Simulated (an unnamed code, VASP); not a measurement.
# Cu: VASP beside the unnamed code, part 2 of 2

Wanted: the spread between two codes on one cell, functional and k mesh. Of the first pair: The structure shown is the start of the unnamed-code relaxation below; VASP solves that cell, so the two are compared at the walk's first step.

VASP 6.6.1 and the unnamed code.

So far: Starting point; the unnamed code: relaxation, PBEsol; VASP: single point, PBEsol, start cell, pair 1.

## Step 4: Side by side

Known differences besides the potentials themselves: the unnamed code cuts the interaction across the vacuum, VASP repeats the sheet with a dipole correction (LDIPOL); the data sets hold 57 valence electrons in the unnamed code (on its PAW soft_1 files) and 33 in VASP; the cutoff is 420 eV in the unnamed code and 520 eV in VASP; the unnamed code makes its cores anew for this functional, VASP keeps those of its PBE data sets. Total energies have different zeros and are not compared.

Forces (eV/Å; atoms numbered as in POSCAR):

```csv
atom,"unnamed code x, y, z","VASP x, y, z"
Cu1,"0.000, 0.000, 0.436","0.000, 0.000, 0.401"
Cu2,"0.000, 0.000, 0.000","0.000, 0.000, 0.000"
Cu3,"0.000, 0.000, -0.436","0.000, 0.000, -0.401"
```

The forces differ by 16 meV/Å r.m.s., which is 8.7 % of the r.m.s. force of 0.189 eV/Å (both taken over all components). Where the cell holds vacuum, a pressure given here is an average over it and none of the material.

## Step 5: Further runs

Further runs change the set-up of one program: the unnamed code's method, potentials or start, or VASP's data sets, cutoff or form of LDA. The table gives that difference for each run.

```csv
run,r.m.s. force difference (meV/Å)
as above,16
VASP with the data sets Cu_sv_GW and a cutoff of 610 eV,1.4
```

## Step 6: unnamed code: relaxation, PBEsol

This run makes the geometry at which the two programs are then compared.

The structure compared here is the end of the unnamed-code relaxation.

This is the run of step 2 again, met here at its other cell.

## Step 7: VASP: single point, PBEsol, relaxed cell, pair 2

The same cell, functional, mesh and smearing now go to VASP, with its own data sets.

INCAR

```
SYSTEM = Cu
PREC = Accurate
ENCUT = 520
EDIFF = 1E-06
NELM = 120
ISMEAR = 0
SIGMA = 0.1
LREAL = .FALSE.
ALGO = Normal
GGA = PS
NBANDS = 22
LASPH = .TRUE.
LORBIT = 11
LWAVE = .FALSE.
LCHARG = .FALSE.
ISIF = 2
LDIPOL = .TRUE.
IDIPOL = 3
DIPOL = 0.5 0.5 0.268
LVHAR = .TRUE.
GGA_COMPAT = .FALSE.
NELMDL = -8
KPAR = 2
```

POSCAR

```
Cu
1.0
    1.7198059519      1.7198059519      0.0000000000
   -1.7198059519      1.7198059519      0.0000000000
    0.0000000000      0.0000000000     31.0199683600
Cu
3
Direct
    0.0000000000      0.0000000000      0.2088702242
    0.5000000000      0.5000000000      0.2677307695
    0.0000000000      0.0000000000      0.3265913148
```

KPOINTS

```
Automatic mesh
0
Gamma
16 16 1
0 0 0
```

The projector-augmented-wave data sets are Cu (PBE family, release 64).

Started as:

```sh
$ mpirun -np 2 vasp_std
```

Numbers of over 12 decimals in the logs are rounded to 6 here.

What it wrote:

```text
[banner, memory and clock lines left out]
running    2 mpi-ranks, on    1 nodes
[...]
[... a notice as in an earlier step ...]

 LDA part: xc-table for (Slater+PW92), standard interpolation
 POSCAR, INCAR and KPOINTS ok, starting setup
[...]
entering main loop
       N       E                     dE             d eps       ncg     rms          rms(c)
DAV:   1     0.254532679413E+03    0.25453E+03   -0.12988E+04  1980   0.143E+03
DAV:   2    -0.150539115443E+01   -0.25604E+03   -0.24551E+03  2022   0.326E+02
DAV:   3    -0.139068338755E+02   -0.12401E+02   -0.11921E+02  2364   0.113E+02
DAV:   4    -0.143425048475E+02   -0.43567E+00   -0.43173E+00  2292   0.237E+01
[...]
DAV:  23    -0.115498647992E+02   -0.36457E-05   -0.21768E-07  1314   0.478E-03    0.234E-04
DAV:  24    -0.115498666451E+02   -0.18459E-05   -0.11997E-07  1446   0.751E-03    0.613E-04
DAV:  25    -0.115498673160E+02   -0.67091E-06   -0.47673E-08  1572   0.498E-03
   1 F= -.11549867E+02 E0= -.11546359E+02  d E =-.701697E-02
```

From OUTCAR (step 7):

```text
  Total        0.1518543      0.1518543      0.0962869      0.0000000      0.0000000      0.0000000
  in kB        1.3258898      1.3258898      0.8407124      0.0000000      0.0000000      0.0000000
  external PRESSURE =       1.1641640 kB  Pullay stress =       0.0000000 kB

 POSITION                                       TOTAL-FORCE (eV/Angst)
 -----------------------------------------------------------------------------------
      0.00000      0.00000      6.47915         0.000000      0.000000     -0.033742
      0.00000      1.71981      8.30500        -0.000000     -0.000000      0.000000
      0.00000      0.00000     10.13085         0.000000      0.000000      0.033742
 -----------------------------------------------------------------------------------
    total drift:                                0.000000      0.000000      0.000126

  FREE ENERGIE OF THE ION-ELECTRON SYSTEM (eV)
  ---------------------------------------------------
  free  energy   TOTEN  =       -11.5498673160 eV

  energy  without entropy=      -11.5428503496  energy(sigma->0) =      -11.54635883

[... 1 part as in an earlier step ...]

[... 2 further parts left out ...]
[key lines of the parts left out:]
E-fermi :  -2.4346
```

The run ends at a pressure of 0.12 GPa, with forces up to 0.034 eV/Å.

## Step 8: Comparison

What differs besides the data sets and the points named for the pairs above, as far as they apply: the data sets hold 57 valence electrons in the unnamed code (on its PAW soft_1 files) and 33 in VASP. Total energies have different zeros and are not compared.

The largest component of a force difference here is 36 meV/Å. Where the cell holds vacuum, a pressure given here is an average over it and none of the material.

## Step 9: unnamed code: zone-centre phonons, PBEsol

Second derivatives magnify differences that forces hide, and they need a tight electronic threshold.

The cell is taken from a series of runs on this material, whose earlier steps may have relaxed, scaled, displaced or heated it; both programs get it as it stands.

input.yaml

```yaml
crystal:
  lattice:
    - [1.7202571552, 1.7202571552, 0.0]
    - [-1.7202571552, 1.7202571552, 0.0]
    - [0.0, 0.0, 31.01996836]
  atoms:
    - { symbol: Cu, position: [0.0, 0.0, 0.2089293656] }
    - { symbol: Cu, position: [0.5, 0.5, 0.2677307695] }
    - { symbol: Cu, position: [0.0, 0.0, 0.3265321734] }
  periodic: [true, true, false]
kpoints:
  mp_grid: { grid: [16, 16, 1] }
hamiltonian:
  xc: pbesol
  pseudopotentials: { kind: paw, paw: { folder: soft_1 }, xc_functional: pbe }
scf:
  occupations: { method: methfessel_paxton, width: 0.2 }
output:
  eigenvalues: true
phonons:
  method: dfpt
```

Started as:

```sh
$ dft run input.yaml --threads 4 --pin off --max-ram 16384MiB --backend cpu --events-out ev --progress --plain --runs-dir out
```

What it wrote:

```text
[...]
ASR residual: 3.246e-5 → 0.000e0 eV/Å²; symmetrization residual: 8.704e-6 eV/Å²
  The last average, over the group as it would stand without the narrowing to the FFT grids, took up to 1.346e-6 eV/Å² of the zone centre's force constants
  ASR residual per site (eV/Å²): 2.30e-5 3.25e-5 2.86e-5
  Γ frequencies (cm⁻¹): 0.00 0.00 0.00 84.96 84.96 144.05 149.38 149.38 235.51
  non-analytic LO–TO correction: not included (Born effective charges unavailable; polar crystals: no LO–TO splitting at Γ)
[key lines of the parts left out:]
SCF converged after 13 iterations
Free energy (F): -19764.931291 eV
Fermi energy:    -4.847511 eV
```

It took 99 s on 4 threads of Arm Neoverse V1, shared host; peak memory 1.5 GiB.

## Step 10: VASP: zone-centre phonons, PBEsol

The same cell, functional, mesh and smearing now go to VASP, with its own data sets.

INCAR: that of step 7 with these lines changed.

```diff
@@ -2,7 +2,7 @@
 PREC = Accurate
-ENCUT = 520
-EDIFF = 1E-06
+ENCUT = 600
+EDIFF = 1E-08
 NELM = 120
-ISMEAR = 0
-SIGMA = 0.1
+ISMEAR = 1
+SIGMA = 0.2
 LREAL = .FALSE.
@@ -20,2 +20,3 @@
 LVHAR = .TRUE.
+IBRION = 8
 GGA_COMPAT = .FALSE.
```

POSCAR

```
Cu
1.0
    1.7202571552      1.7202571552      0.0000000000
   -1.7202571552      1.7202571552      0.0000000000
    0.0000000000      0.0000000000     31.0199683600
Cu
3
Direct
    0.0000000000      0.0000000000      0.2089293656
    0.5000000000      0.5000000000      0.2677307695
    0.0000000000      0.0000000000      0.3265321734
```

KPOINTS is that of step 7.

Started as:

```sh
$ mpirun -np 2 vasp_std
```

What it wrote:

```text
[... set-up lines as in an earlier step ...]
 entering main loop
       N       E                     dE             d eps       ncg     rms          rms(c)
DAV:   1     0.261646382875E+03    0.26165E+03   -0.14117E+04  1980   0.161E+03
DAV:   2    -0.106817273948E+01   -0.26271E+03   -0.25130E+03  2010   0.335E+02
DAV:   3    -0.138497631574E+02   -0.12782E+02   -0.12278E+02  2382   0.118E+02
DAV:   4    -0.143384059171E+02   -0.48864E+00   -0.47589E+00  2246   0.254E+01
[...]
DAV:  27    -0.115482908775E+02   -0.61138E-07   -0.11984E-09  1464   0.865E-04    0.933E-06
DAV:  28    -0.115482908976E+02   -0.20174E-07   -0.19085E-10  1434   0.210E-04    0.262E-05
DAV:  29    -0.115482909038E+02   -0.61436E-08   -0.10498E-10  1326   0.256E-04
   1 F= -.11548291E+02 E0= -.11547015E+02  d E =-.382683E-02
 Linear response reoptimize wavefunctions to high precision
DAV:   1    -0.115482909056E+02   -0.18008E-08    0.37714E-11  1458   0.527E-05
DAV:   2    -0.115482909055E+02    0.29104E-10    0.51861E-11  1458   0.333E-05
 Linear response DOF=           4
 Linear response progress:
[...]
RMM:  15    -0.233034594997E+00   -0.53320E-07   -0.57926E-10  4907   0.155E-05    0.780E-07
RMM:  16    -0.233034605908E+00   -0.10911E-07   -0.29138E-11  5070   0.933E-06    0.105E-06
RMM:  17    -0.233034597829E+00    0.80793E-08   -0.10052E-10  3883   0.695E-06    0.124E-07
 first order change of Fermi-energy   0.53567E-03
 force on displaced ion       2 direction 1 :  -3.399   0.000   0.000
 Linear response progress:
  Degree of freedom:   4/  4
       N       E                     dE             d eps       ncg     rms          rms(c)
RMM:   1    -0.765370243240E+00   -0.76537E+00   -0.33040E+00  2620   0.451E+01
RMM:   2    -0.347583350369E+00    0.41779E+00   -0.17025E+00  2400   0.238E+01    0.105E+00
RMM:   3    -0.596623192928E+00   -0.24904E+00   -0.10540E+00  2275   0.143E+01    0.262E+00
RMM:   4    -0.260070190006E+00    0.33655E+00   -0.13446E-01  2239   0.480E+00    0.416E-01
[...]
RMM:  27    -0.259408009428E+00   -0.17705E-07    0.44641E-12  3108   0.994E-06    0.153E-06
RMM:  28    -0.259408033098E+00   -0.23670E-07    0.22721E-11  3096   0.924E-06    0.151E-06
RMM:  29    -0.259408039556E+00   -0.64580E-08    0.13146E-10  2914   0.703E-06    0.118E-06
 first order change of Fermi-energy  -0.69557E-01
 force on displaced ion       2 direction 3 :   0.000   0.000  -8.786
 Linear response finished
```

OUTCAR, selected parts (step 10):

```text
  Total        0.1775114      0.1775114      0.1221178      0.0000000      0.0000000      0.0000000
  in kB        1.5490971      1.5490971      1.0656911      0.0000000      0.0000000      0.0000000
  external PRESSURE =       1.3879617 kB  Pullay stress =       0.0000000 kB

 POSITION                                       TOTAL-FORCE (eV/Angst)
 -----------------------------------------------------------------------------------
      0.00000      0.00000      6.48098         0.000000      0.000000     -0.035508
      0.00000      1.72026      8.30500        -0.000000     -0.000000      0.000000
      0.00000      0.00000     10.12902         0.000000     -0.000000      0.035508
 -----------------------------------------------------------------------------------
    total drift:                               -0.000000     -0.000000      0.000016

[... 1 part as in an earlier step ...]

[... 1 further part left out ...]
```

Energies printed during the response cycles are not total energies of the cell.

## Step 11: Comparison

What differs besides the data sets and the points named for the pairs above, as far as they apply: the data sets hold 57 valence electrons in the unnamed code (on its PAW soft_1 files) and 33 in VASP; the cutoff is 420 eV in the unnamed code and 600 eV in VASP. Total energies have different zeros and are not compared.

Both answers:

```csv
quantity,unnamed code,VASP,difference
optical mode 1 to 2 (cm⁻¹),85.0,86.9,-2.23 %
optical mode 3 (cm⁻¹),144.1,144.9,-0.57 %
optical mode 4 to 5 (cm⁻¹),149.4,148.6,+0.52 %
optical mode 6 (cm⁻¹),235.5,236.3,-0.34 %
```

Modes are paired by rising frequency, not by their patterns, so a pair may set unlike modes beside each other; they are those without the splitting of longitudinal modes. Where the cell holds vacuum, a pressure given here is an average over it and none of the material.

## Step 12: What came out

```yaml
r_m_s_force_difference_single_point_pbesol_start_cell_pair_1: 16 meV/Å
r_m_s_force_difference_single_point_pbesol_relaxed_cell_pair_2: 17 meV/Å
r_m_s_difference_of_the_optical_zone_centre_modes_each_program_s_sorted_by_frequency_zone_centre_phonons_pbesol: 1.3 cm⁻¹
difference_in_optical_mode_1_to_2_zone_centre_phonons_pbesol: -2.2 %
```

In words: The r.m.s. force difference is 17 meV/Å (single point, PBEsol, relaxed cell, pair 2), beyond the 12 meV/Å picked in this series as the mark of a large difference. The data sets hold unlike numbers of valence electrons (57 in the unnamed code and 33 in VASP), so part of the differences may come from the potentials. Single point, PBEsol, start cell, pair 1, VASP with the data sets Cu_sv_GW and a cutoff of 610 eV: r.m.s. force difference goes from 16 to 1.4 meV/Å. What causes the difference of the single point, PBEsol, relaxed cell, pair 2 pair stays open here. Among the rows given in per cent, the largest difference of the zone-centre phonons, PBEsol pair is in optical mode 1 to 2, -2.2 %. 1 further pair of this series is not shown here. How closely two codes agree says nothing of how well the functional describes the real material.

## A check: the dipole correction in a response run

The input of VASP's phonon run in step 10 combines linear response (IBRION = 8) with the dipole correction (LDIPOL). VASP doesn't warn of that, but in this version the combination can spoil the modes that move atoms along the normal.

The rerun leaves the dipole correction out. Changes to INCAR:

```diff
-LDIPOL = .TRUE.
-IDIPOL = 3
-DIPOL = 0.5 0.5 0.268
-LVHAR = .TRUE.
-KPAR = 2
+KPAR = 8
```

KPAR shares the k points among the ranks. The runs side by side:

| run | LDIPOL |
| --- | --- |
| first run | on |
| rerun | off |
| finite displacements | on |

The modes in cm⁻¹, with imaginary ones negative and each column sorted, so that a row need not be the same vibration throughout:

| no. | first run | rerun | finite displacements | unnamed code, unchanged |
| --- | --- | --- | --- | --- |
| 1 | -1.7 | -1.2 | -0.6 | 0.0 |
| 2 | -1.2 | -1.2 | -0.6 | 0.0 |
| 3 | -1.2 | -0.3 | 0.0 | 0.0 |
| 4 | 86.9 | 86.9 | 87.0 | 85.0 |
| 5 | 86.9 | 86.9 | 87.0 | 85.0 |
| 6 | 144.9 | 144.9 | 144.7 | 144.1 |
| 7 | 148.6 | 148.6 | 149.6 | 149.4 |
| 8 | 148.6 | 148.6 | 149.6 | 149.4 |
| 9 | 236.3 | 236.3 | 236.5 | 235.5 |

Finite displacements (IBRION = 6) are an independent check, and do work with the dipole correction. Row by row, the rerun and that check differ by at most 1.1 cm⁻¹. The first run was on 2 MPI ranks of AMD EPYC 7R43 (Zen 3), shared host. The new runs used another build of VASP 6.6.1, on 8 MPI ranks of AMD EPYC (Zen 3) in a virtual machine, shared host.

Row by row, the first run and the rerun differ by at most 1.0 cm⁻¹. Row by row, the rerun and the unnamed code differ by at most 2.0 cm⁻¹. The other numbers above are still those of the first settings.

[Lines on the potential files, build, host, timing and source positions are cut from VASP's logs without a mark.]

[Logs are printed without paths, hosts, clocks, repeated set-up lines and the standing remarks that a program may print on its own settings, such as how far it seeks lower states.]

[Hosts, paths, dates, database ids (printed as entryN), source tags and the programs' standing remarks are cut or masked in the printed files.]

[VASP runs that did not converge can be left out without a line of their own.]
